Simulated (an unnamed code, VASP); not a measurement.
**W2N in two plane-wave programs**

Aim: how closely do two programs agree when they are given the same cell, functional and k mesh? The cell is taken from a series of runs on this material, whose earlier steps may have relaxed, scaled, displaced or heated it; both programs get it as it stands.

Method: plane waves, with VASP 6.6.1 beside it; PBE, in the unnamed code.

## 1. The structure

The cell holds 3 atoms: 1 N and 2 W. Cell: a = 2.780 Å, b = 2.759 Å, c = 29.624 Å, α = 90.0°, β = 90.0°, γ = 120.2°. Vacuum lies along c.

As a file:

```xyz
3
Lattice="2.7797 0.0000 0.0000 -1.3898 2.3832 0.0000 0.0000 0.0000 29.6237" Properties=species:S:1:pos:R:3
N     0.0000    0.0000   10.0000
W     0.0000    1.5929   11.4652
W     1.3898    0.7903    8.5348
```

## 2. VASP: zone-centre phonons, PBE

Second derivatives magnify differences that forces hide, and they need a tight electronic threshold.

Lines of VASP's logs that name or quote its potential files are left out.

File INCAR:

```
SYSTEM = W2N
PREC = Accurate
ENCUT = 600
EDIFF = 1E-08
NELM = 120
ISMEAR = 1
SIGMA = 0.2
LREAL = .FALSE.
ALGO = Normal
GGA = PE
NBANDS = 14
LASPH = .TRUE.
LORBIT = 11
LWAVE = .FALSE.
LCHARG = .FALSE.
ISIF = 2
LDIPOL = .TRUE.
IDIPOL = 3
DIPOL = 0.5 0.5 0.338
LVHAR = .TRUE.
IBRION = 8
GGA_COMPAT = .FALSE.
NELMDL = -8
KPAR = 2
```

File POSCAR:

```
W2N
1.0
    2.7796736243      0.0000000000      0.0000000000
   -1.3898368121      2.3831952931      0.0000000000
    0.0000000000      0.0000000000     29.6237063742
N W
1 2
Direct
    0.0000000000      0.0000000000      0.3375674831
    0.3341935725      0.6683871449      0.3870262911
    0.6658064275      0.3316128551      0.2881086751
```

File KPOINTS:

```
Automatic mesh
0
Gamma
18 18 1
0 0 0
```

PAW data sets: N and W (PBE family, release 64).

On the command line:

```sh
> mpirun -np 2 vasp_std
```

Numbers of over 12 decimals in the logs are rounded to 6 here.

The log of the run:

```text
[banner, memory and clock lines left out]
running    2 mpi-ranks, on    1 nodes
 distrk:  each k-point on    1 cores,    2 groups
 distr:  one band on    1 cores,    1 groups

 POSCAR found type information on POSCAR N W
 POSCAR found :  2 types and       3 ions
 LDA part: xc-table for (Slater+PW92), standard interpolation
 POSCAR, INCAR and KPOINTS ok, starting setup
 FFT: planning ... GRIDC
 FFT: planning ... GRID_SOFT
 FFT: planning ... GRID
 WAVECAR not read
 entering main loop
       N       E                     dE             d eps       ncg     rms          rms(c)
DAV:   1     0.126260399726E+03    0.12626E+03   -0.59248E+03  2548   0.956E+02
DAV:   2    -0.182905445997E+02   -0.14455E+03   -0.13655E+03  4516   0.199E+02
DAV:   3    -0.345242067288E+02   -0.16234E+02   -0.15840E+02  3594   0.811E+01
DAV:   4    -0.350633602479E+02   -0.53915E+00   -0.52771E+00  3506   0.169E+01
DAV:   5    -0.350810010178E+02   -0.17641E-01   -0.17622E-01  3708   0.251E+00
DAV:   6    -0.350816878500E+02   -0.68683E-03   -0.68669E-03  3806   0.408E-01
DAV:   7    -0.350816954596E+02   -0.76096E-05   -0.76092E-05  3694   0.410E-02
DAV:   8    -0.350816956584E+02   -0.19889E-06   -0.19881E-06  3730   0.520E-03    0.329E+01
DAV:   9    -0.319900919377E+02    0.30916E+01   -0.14436E+01  3828   0.275E+01    0.130E+01
DAV:  10    -0.316227950784E+02    0.36730E+00   -0.24836E+00  3508   0.130E+01    0.761E+00
DAV:  11    -0.315105304618E+02    0.11226E+00   -0.53907E-01  3616   0.609E+00    0.108E+00
DAV:  12    -0.315016123655E+02    0.89181E-02   -0.43599E-02  3240   0.167E+00    0.642E-01
DAV:  13    -0.315009326668E+02    0.67970E-03   -0.37584E-03  3518   0.448E-01    0.813E-02
DAV:  14    -0.315007865321E+02    0.14613E-03   -0.30253E-04  3396   0.144E-01    0.469E-02
[...]
DAV:  22    -0.315008797312E+02   -0.50826E-05   -0.20794E-07  2938   0.132E-03    0.194E-04
DAV:  23    -0.315008831116E+02   -0.33804E-05   -0.90364E-08  2574   0.637E-04    0.138E-04
DAV:  24    -0.315008846074E+02   -0.14958E-05   -0.46048E-08  2604   0.460E-04    0.145E-04
DAV:  25    -0.315008850638E+02   -0.45634E-06   -0.70454E-09  2228   0.241E-04    0.606E-05
DAV:  26    -0.315008852008E+02   -0.13708E-06   -0.21210E-09  1954   0.138E-04    0.868E-05
DAV:  27    -0.315008852217E+02   -0.20872E-07   -0.22624E-10  1568   0.600E-05    0.103E-05
DAV:  28    -0.315008852408E+02   -0.19033E-07   -0.21363E-10  1688   0.545E-05    0.132E-05
DAV:  29    -0.315008852455E+02   -0.47760E-08   -0.31468E-11  1436   0.287E-05
   1 F= -.31500885E+02 E0= -.31501230E+02  d E =0.103527E-02
 Linear response reoptimize wavefunctions to high precision
DAV:   1    -0.315008852471E+02   -0.15789E-08    0.90385E-12  1862   0.151E-05
DAV:   2    -0.315008852471E+02    0.18190E-10    0.23615E-11  1394   0.560E-06
 Linear response DOF=           6
 Linear response progress:
  Degree of freedom:   1/  6
       N       E                     dE             d eps       ncg     rms          rms(c)
RMM:   1    -0.224520935967E+00   -0.22452E+00    0.18890E-01  5707   0.316E+00
RMM:   2    -0.224663428629E+00   -0.14249E-03   -0.96957E-03  4112   0.682E-01    0.244E-01
RMM:   3    -0.225816737391E+00   -0.11533E-02   -0.12508E-03  4238   0.202E-01    0.133E-01
RMM:   4    -0.227455220761E+00   -0.16385E-02   -0.53916E-04  3897   0.151E-01    0.264E-02
RMM:   5    -0.227411811258E+00    0.43410E-04   -0.37895E-05  4602   0.405E-02    0.422E-03
RMM:   6    -0.227357062254E+00    0.54749E-04   -0.23859E-06  4507   0.859E-03    0.943E-04
RMM:   7    -0.227346853990E+00    0.10208E-04   -0.10740E-10  4669   0.182E-03    0.370E-04
RMM:   8    -0.227346537691E+00    0.31630E-06   -0.17076E-07  4785   0.488E-04    0.991E-05
RMM:   9    -0.227346881774E+00   -0.34408E-06   -0.18656E-08  4805   0.150E-04    0.270E-05
RMM:  10    -0.227346727232E+00    0.15454E-06   -0.58572E-09  4891   0.542E-05    0.995E-06
RMM:  11    -0.227346696277E+00    0.30955E-07   -0.28332E-08  4751   0.272E-05    0.402E-06
RMM:  12    -0.227346756835E+00   -0.60558E-07   -0.19642E-08  4710   0.170E-05    0.768E-07
RMM:  13    -0.227346758827E+00   -0.19916E-08   -0.29452E-10  4611   0.111E-05    0.399E-07
 first order change of Fermi-energy   0.20037E-02
 force on displaced ion       1 direction 1 :  -5.247   0.000   0.000
 Linear response progress:
  Degree of freedom:   2/  6
       N       E                     dE             d eps       ncg     rms          rms(c)
RMM:   1    -0.224923197773E+00   -0.22492E+00    0.18172E-01  5721   0.315E+00
RMM:   2    -0.224590035292E+00    0.33316E-03   -0.97581E-03  4098   0.674E-01    0.243E-01
RMM:   3    -0.225758376254E+00   -0.11683E-02   -0.12604E-03  4207   0.200E-01    0.133E-01
RMM:   4    -0.227425999947E+00   -0.16676E-02   -0.53513E-04  3918   0.150E-01    0.350E-02
RMM:   5    -0.227473229825E+00   -0.47230E-04   -0.91360E-05  4396   0.536E-02    0.407E-02
RMM:   6    -0.227360709714E+00    0.11252E-03   -0.26869E-05  4160   0.290E-02    0.300E-03
RMM:   7    -0.227308110728E+00    0.52599E-04   -0.24047E-06  4423   0.742E-03    0.761E-04
RMM:   8    -0.227307108989E+00    0.10017E-05   -0.27550E-07  4724   0.178E-03    0.341E-04
RMM:   9    -0.227304783903E+00    0.23251E-05   -0.16317E-07  4676   0.528E-04    0.926E-05
RMM:  10    -0.227305225388E+00   -0.44148E-06   -0.11678E-07  4924   0.163E-04    0.353E-05
[...]
RMM:  10    -0.271506370531E+00   -0.22537E-04   -0.84374E-07  4381   0.359E-03    0.751E-04
RMM:  11    -0.271514904500E+00   -0.85340E-05   -0.49644E-07  4685   0.244E-03    0.427E-04
RMM:  12    -0.271513836657E+00    0.10678E-05   -0.97692E-07  4693   0.167E-03    0.376E-04
[... 3 lines left out ...]
RMM:  16    -0.271507358213E+00    0.79523E-06    0.82016E-08  4570   0.177E-04    0.230E-05
RMM:  17    -0.271507042283E+00    0.31593E-06    0.85767E-10  4540   0.101E-04    0.576E-06
RMM:  18    -0.271507072617E+00   -0.30334E-07   -0.43898E-08  4739   0.459E-05    0.716E-06
RMM:  19    -0.271507161623E+00   -0.89006E-07    0.58731E-09  4356   0.401E-05    0.834E-06
RMM:  20    -0.271507328757E+00   -0.16713E-06   -0.19718E-09  4558   0.199E-05    0.468E-06
RMM:  21    -0.271507500100E+00   -0.17134E-06    0.12560E-08  4207   0.170E-05    0.291E-06
RMM:  22    -0.271507569772E+00   -0.69673E-07    0.75685E-09  4315   0.129E-05    0.451E-07
RMM:  23    -0.271507580868E+00   -0.11096E-07    0.45011E-09  4049   0.909E-06    0.364E-07
RMM:  24    -0.271507583747E+00   -0.28795E-08    0.74889E-09  3282   0.857E-06    0.193E-07
 first order change of Fermi-energy   0.73016E-02
 force on displaced ion       1 direction 3 :  -0.000  -0.065 -13.514
 Linear response progress:
  Degree of freedom:   4/  6
       N       E                     dE             d eps       ncg     rms          rms(c)
RMM:   1    -0.109607835127E+00   -0.10961E+00   -0.97504E-02  7679   0.202E+00
RMM:   2    -0.106921792812E+00    0.26860E-02   -0.39476E-03  7055   0.416E-01    0.195E-01
RMM:   3    -0.105837191128E+00    0.10846E-02   -0.57966E-04  7500   0.132E-01    0.115E-01
RMM:   4    -0.105218332169E+00    0.61886E-03   -0.63103E-04  7403   0.152E-01    0.191E-02
RMM:   5    -0.105230571970E+00   -0.12240E-04   -0.31309E-05  8382   0.210E-02    0.455E-03
RMM:   6    -0.105231604586E+00   -0.10326E-05   -0.32556E-06  8259   0.742E-03    0.521E-03
RMM:   7    -0.105230334787E+00    0.12698E-05   -0.53128E-07  7898   0.381E-03    0.852E-04
RMM:   8    -0.105229189935E+00    0.11449E-05    0.10710E-07  8657   0.126E-03    0.205E-04
RMM:   9    -0.105228812364E+00    0.37757E-06   -0.96994E-09  8867   0.317E-04    0.835E-05
RMM:  10    -0.105228667850E+00    0.14451E-06    0.13103E-08  8591   0.123E-04    0.236E-05
RMM:  11    -0.105228663210E+00    0.46401E-08   -0.18454E-08  9143   0.437E-05    0.684E-06
 first order change of Fermi-energy  -0.16646E-02
 force on displaced ion       2 direction 1 :  -3.983   0.011   0.000
 Linear response progress:
  Degree of freedom:   5/  6
       N       E                     dE             d eps       ncg     rms          rms(c)
RMM:   1    -0.109809554889E+00   -0.10981E+00   -0.98428E-02  4269   0.203E+00
RMM:   2    -0.107045868435E+00    0.27637E-02   -0.39757E-03  3904   0.417E-01    0.196E-01
RMM:   3    -0.105932953951E+00    0.11129E-02   -0.58254E-04  4131   0.133E-01    0.116E-01
RMM:   4    -0.105308781360E+00    0.62417E-03   -0.65001E-04  4109   0.155E-01    0.210E-02
RMM:   5    -0.105365610798E+00   -0.56829E-04   -0.60271E-05  4567   0.329E-02    0.338E-02
RMM:   6    -0.105315325860E+00    0.50285E-04   -0.22902E-05  4331   0.224E-02    0.195E-03
RMM:   7    -0.105315545634E+00   -0.21977E-06   -0.17826E-06  4667   0.501E-03    0.857E-04
RMM:   8    -0.105314827977E+00    0.71766E-06   -0.13094E-07  4761   0.118E-03    0.498E-04
RMM:   9    -0.105313987541E+00    0.84044E-06    0.11283E-07  4620   0.554E-04    0.938E-05
RMM:  10    -0.105313888248E+00    0.99294E-07    0.14390E-07  5006   0.155E-04    0.412E-05
RMM:  11    -0.105313828861E+00    0.59386E-07   -0.20608E-08  4726   0.695E-05    0.103E-05
RMM:  12    -0.105313832848E+00   -0.39869E-08   -0.31589E-08  5025   0.234E-05    0.430E-06
 first order change of Fermi-energy  -0.76994E-02
 force on displaced ion       2 direction 2 :  -0.000  -4.164  -0.112
 Linear response progress:
  Degree of freedom:   6/  6
       N       E                     dE             d eps       ncg     rms          rms(c)
RMM:   1    -0.190529072837E+00   -0.19053E+00    0.79234E-03  6811   0.292E+00
RMM:   2    -0.184831205065E+00    0.56979E-02   -0.17232E-02  4110   0.108E+00    0.879E-01
RMM:   3    -0.553978053042E+00   -0.36915E+00   -0.31455E-01  5602   0.227E+00    0.287E+00
RMM:   4    -0.150144617087E+00    0.40383E+00   -0.15528E-01  5020   0.169E+00    0.318E-01
RMM:   5    -0.149758268953E+00    0.38635E-03   -0.38888E-03  4524   0.313E-01    0.771E-02
RMM:   6    -0.149982299924E+00   -0.22403E-03   -0.18599E-04  4461   0.712E-02    0.276E-02
RMM:   7    -0.150080576126E+00   -0.98276E-04   -0.20370E-05  4527   0.264E-02    0.129E-02
RMM:   8    -0.150135784008E+00   -0.55208E-04   -0.61225E-06  4726   0.105E-02    0.468E-03
RMM:   9    -0.150176663553E+00   -0.40880E-04   -0.28513E-06  4756   0.491E-03    0.256E-03
RMM:  10    -0.150228782092E+00   -0.52119E-04   -0.13563E-06  4535   0.458E-03    0.985E-04
RMM:  11    -0.150236467842E+00   -0.76858E-05   -0.98015E-07  4746   0.235E-03    0.503E-04
RMM:  12    -0.150251848527E+00   -0.15381E-04   -0.59478E-07  4586   0.219E-03    0.271E-04
RMM:  13    -0.150250144673E+00    0.17039E-05   -0.67914E-07  4689   0.110E-03    0.164E-04
RMM:  14    -0.150247686388E+00    0.24583E-05   -0.51856E-07  4669   0.930E-04    0.806E-05
[...]
RMM:  18    -0.150244233006E+00    0.11514E-06   -0.31351E-08  4518   0.821E-05    0.917E-06
RMM:  19    -0.150244271226E+00   -0.38220E-07    0.44104E-08  4625   0.455E-05    0.804E-06
RMM:  20    -0.150244379486E+00   -0.10826E-06    0.16327E-08  4553   0.250E-05    0.628E-06
RMM:  21    -0.150244602168E+00   -0.22268E-06    0.58689E-09  4281   0.186E-05    0.429E-06
RMM:  22    -0.150244829640E+00   -0.22747E-06    0.82525E-10  4309   0.172E-05    0.190E-06
RMM:  23    -0.150244884248E+00   -0.54607E-07    0.58436E-09  4419   0.107E-05    0.685E-07
RMM:  24    -0.150244919836E+00   -0.35589E-07    0.36023E-09  4123   0.933E-06    0.224E-07
RMM:  25    -0.150244916599E+00    0.32379E-08    0.17496E-09  2374   0.766E-06    0.109E-07
 first order change of Fermi-energy  -0.36315E+00
 force on displaced ion       2 direction 3 :  -0.000  -0.092 -14.255
 Linear response finished
```

Parts of OUTCAR (step 2):

```text
ion  position               nearest neighbor table
   1  0.000  0.000  0.338-   2 2.16   3 2.16   2 2.17   3 2.17   2 2.17   3 2.17
   2  0.334  0.668  0.387-   1 2.16   1 2.17   1 2.17   3 3.33   3 3.34   3 3.34
   3  0.666  0.332  0.288-   1 2.16   1 2.17   1 2.17   2 3.33   2 3.34   2 3.34

  LATTYP: Found a base centered orthorhombic cell.
 ALAT       =     2.7796736243
 B/A-ratio  =     1.7147302995
 C/A-ratio  =    10.6572606637

 Subroutine GETGRP returns: Found  4 space group operations
 (whereof  2 operations were pure point group operations)

The static configuration has the point symmetry C_1h.
 The point group associated with its full space group is C_2h.

 Found     91 irreducible k-points:

   k-points           NKPTS =     91   k-points in BZ     NKDIM =     91   number of bands    NBANDS=     14

   dimension x,y,z NGX =    24 NGY =   24 NGZ =  240
   dimension x,y,z NGXF=    48 NGYF=   48 NGZF=  480

   ENCUT  =  600.0 eV  44.10 Ry    6.64 a.u.   5.55  5.51 59.17*2*pi/ulx,y,z

   NELECT =      17.0000    total number of electrons

 k-points in reciprocal lattice and weights: Automatic mesh
   0.00000000  0.00000000  0.00000000       0.003
   0.05555556 -0.00000000  0.00000000       0.012
   0.11111111 -0.00000000  0.00000000       0.012
   0.16666667 -0.00000000  0.00000000       0.012
   0.22222222 -0.00000000  0.00000000       0.012
   0.27777778 -0.00000000  0.00000000       0.012
   0.33333333 -0.00000000  0.00000000       0.012
   0.38888889 -0.00000000  0.00000000       0.012
   0.44444444 -0.00000000  0.00000000       0.012
[...]
0.11111111  0.44444444  0.00000000       0.006
   0.00000000  0.50000000  0.00000000       0.003

 dipolmoment           0.000000      0.000000      0.000000 electrons x Angstroem

 average (electrostatic) potential at core
       1 -73.2428       2 -48.9192       3 -48.9192

  Total       -0.1360038      0.4601546     -0.0673208      0.0000000      0.0033288      0.0000000
  in kB       -1.1103729      3.7568299     -0.5496258      0.0000000      0.0271769      0.0000000
  external PRESSURE =       0.6989437 kB  Pullay stress =       0.0000000 kB

  energy-cutoff  :      600.00
  volume of cell :      196.24
      direct lattice vectors                 reciprocal lattice vectors
     2.779673624  0.000000000  0.000000000     0.359754466  0.209802361  0.000000000
    -1.389836812  2.383195293  0.000000000     0.000000000  0.419604723  0.000000000
     0.000000000  0.000000000 29.623706374     0.000000000  0.000000000  0.033756748

 POSITION                                       TOTAL-FORCE (eV/Angst)
 -----------------------------------------------------------------------------------
      0.00000      0.00000     10.00000         0.000000      0.000000      0.000000
      0.00000      1.59290     11.46515         0.000000      0.001155     -0.010899
      1.38984      0.79030      8.53485        -0.000000     -0.001155      0.010899
 -----------------------------------------------------------------------------------
    total drift:                                0.000000      0.000000     -0.000001

 Eigenvectors and eigenvalues of the dynamical matrix
 ----------------------------------------------------

   1 f  =   15.940735 THz   100.158589 2PiTHz  531.725671 cm-1    65.925551 meV
             X         Y         Z           dx          dy          dz
      0.000000  0.000000 10.000000     0.000000    0.008093    0.963712
      0.000000  1.592897 11.465153    -0.000000   -0.001257   -0.188667
      1.389837  0.790298  8.534847    -0.000000   -0.001257   -0.188667

   2 f  =    9.870454 THz    62.017894 2PiTHz  329.242919 cm-1    40.820901 meV
             X         Y         Z           dx          dy          dz
      0.000000  0.000000 10.000000    -0.000000   -0.981583    0.007763
      0.000000  1.592897 11.465153     0.000000    0.134954   -0.002124
      1.389837  0.790298  8.534847     0.000000    0.134954   -0.002124

   3 f  =    9.750677 THz    61.265308 2PiTHz  325.247562 cm-1    40.325540 meV
             X         Y         Z           dx          dy          dz
      0.000000  0.000000 10.000000     0.981546   -0.000000    0.000000
      0.000000  1.592897 11.465153    -0.135217    0.000000   -0.000000
      1.389837  0.790298  8.534847    -0.135217    0.000000   -0.000000

   4 f  =    4.607716 THz    28.951135 2PiTHz  153.696871 cm-1    19.055975 meV
             X         Y         Z           dx          dy          dz
      0.000000  0.000000 10.000000    -0.000000   -0.000000    0.000000
      0.000000  1.592897 11.465153    -0.000000   -0.010898   -0.707023
      1.389837  0.790298  8.534847     0.000000    0.010898    0.707023

   5 f  =    2.741899 THz    17.227857 2PiTHz   91.459892 cm-1    11.339576 meV
             X         Y         Z           dx          dy          dz
      0.000000  0.000000 10.000000     0.000000   -0.000000    0.000000
      0.000000  1.592897 11.465153    -0.000000   -0.707023    0.010898
      1.389837  0.790298  8.534847     0.000000    0.707023   -0.010898

   6 f  =    2.666920 THz    16.756754 2PiTHz   88.958885 cm-1    11.029491 meV
             X         Y         Z           dx          dy          dz
      0.000000  0.000000 10.000000     0.000000   -0.000000    0.000000
      0.000000  1.592897 11.465153    -0.707107    0.000000   -0.000000
      1.389837  0.790298  8.534847     0.707107   -0.000000    0.000000

   7 f/i=    0.002934 THz     0.018432 2PiTHz    0.097852 cm-1     0.012132 meV
             X         Y         Z           dx          dy          dz
      0.000000  0.000000 10.000000     0.191226   -0.000000    0.000000
      0.000000  1.592897 11.465153     0.694058   -0.000000    0.000000
      1.389837  0.790298  8.534847     0.694058   -0.000000    0.000000

   8 f/i=    0.006608 THz     0.041522 2PiTHz    0.220432 cm-1     0.027330 meV
             X         Y         Z           dx          dy          dz
      0.000000  0.000000 10.000000    -0.000000   -0.190864    0.000495
      0.000000  1.592897 11.465153    -0.000000   -0.694105    0.001796
      1.389837  0.790298  8.534847    -0.000000   -0.694105    0.001796

   9 f/i=    1.236081 THz     7.766527 2PiTHz   41.231229 cm-1     5.112019 meV
             X         Y         Z           dx          dy          dz
      0.000000  0.000000 10.000000     0.000000   -0.000316    0.266831
      0.000000  1.592897 11.465153     0.000000    0.001902    0.681467
      1.389837  0.790298  8.534847     0.000000    0.001902    0.681467

 ELASTIC MODULI CONTR FROM IONIC RELAXATION (kBar)
 Direction    XX          YY          ZZ          XY          YZ          ZX
 --------------------------------------------------------------------------------
 XX        -249.2578   -224.0608   -365.3894     -0.0000     26.7849      0.0000
 YY        -224.0608   -242.6564   -361.5069     -0.0000    -31.3958     -0.0000
 ZZ        -365.3894   -361.5069   -562.1173     -0.0000     -5.1918     -0.0000
 XY          -0.0000     -0.0000     -0.0000     -0.6767     -0.0000      9.6128
 YZ          26.7849    -31.3958     -5.1918     -0.0000    -77.4866     -0.0000
 ZX           0.0000     -0.0000     -0.0000      9.6128     -0.0000   -136.5466
 --------------------------------------------------------------------------------

 vacuum level on the upper side and lower side of the slab         2.657         2.657
```

This run has no spin polarisation, so a moment on W, if there is one, isn't seen. Its electron count is odd, so without a moment it is a metal by construction. Energies printed during the response cycles are not total energies of the cell. The data set W keeps the semicore shell frozen, which is cheaper and a little less accurate.

## Going back: the dipole correction in a response run

The input of VASP's phonon run in step 2 combines linear response (IBRION = 8) with the dipole correction (LDIPOL). VASP doesn't warn of that, but in this version the combination can spoil the modes that move atoms along the normal. The modes show it: a free slab can be moved in any direction at no cost, so three of them must be zero, yet only two lie within 10 cm⁻¹ of zero.

The rerun leaves the dipole correction out. Changes to INCAR:

```diff
-LDIPOL = .TRUE.
-IDIPOL = 3
-DIPOL = 0.5 0.5 0.338
-LVHAR = .TRUE.
-KPAR = 2
+KPAR = 8
```

KPAR shares the k points among the ranks. Before and after:

| run | LDIPOL |
| --- | --- |
| first run | on |
| rerun | off |
| finite displacements | on |

The modes in cm⁻¹, with imaginary ones negative and each column sorted, so that a row need not be the same vibration throughout:

| no. | first run | rerun | finite displacements |
| --- | --- | --- | --- |
| 1 | -41.2 | -0.3 | -0.1 |
| 2 | -0.2 | -0.1 | -0.1 |
| 3 | -0.1 | -0.1 | -0.1 |
| 4 | 89.0 | 89.0 | 88.9 |
| 5 | 91.5 | 91.5 | 91.4 |
| 6 | 153.7 | 153.7 | 153.7 |
| 7 | 325.2 | 325.2 | 324.9 |
| 8 | 329.2 | 329.2 | 329.0 |
| 9 | 531.7 | 583.6 | 584.0 |

Finite displacements (IBRION = 6) are an independent check, and do work with the dipole correction. Row by row, the rerun and that check differ by at most 0.5 cm⁻¹. Differences are taken before rounding. The first run was on 2 MPI ranks of AMD EPYC 9R45 (Zen 5), shared host. The new runs used another build of VASP 6.6.1, on 8 MPI ranks of AMD EPYC (Zen 3) in a virtual machine, shared host.

Row by row, the first run and the rerun differ most at no. 1 (-41.2 against -0.3 cm⁻¹) and no. 9 (531.7 against 583.6 cm⁻¹). The new values replace the first ones. The other numbers above are still those of the first settings.

[end of part 1 of 2]

[Lines on the potential files, build, host, timing and source positions are cut from VASP's logs without a mark.]

[Logs are printed without paths, hosts, clocks, repeated set-up lines and the standing remarks that a program may print on its own settings, such as how far it seeks lower states.]

[Hosts, paths, dates, database ids (printed as entryN), source tags and the programs' standing remarks are cut or masked in the printed files.]

[VASP runs that did not converge can be left out without a line of their own.]
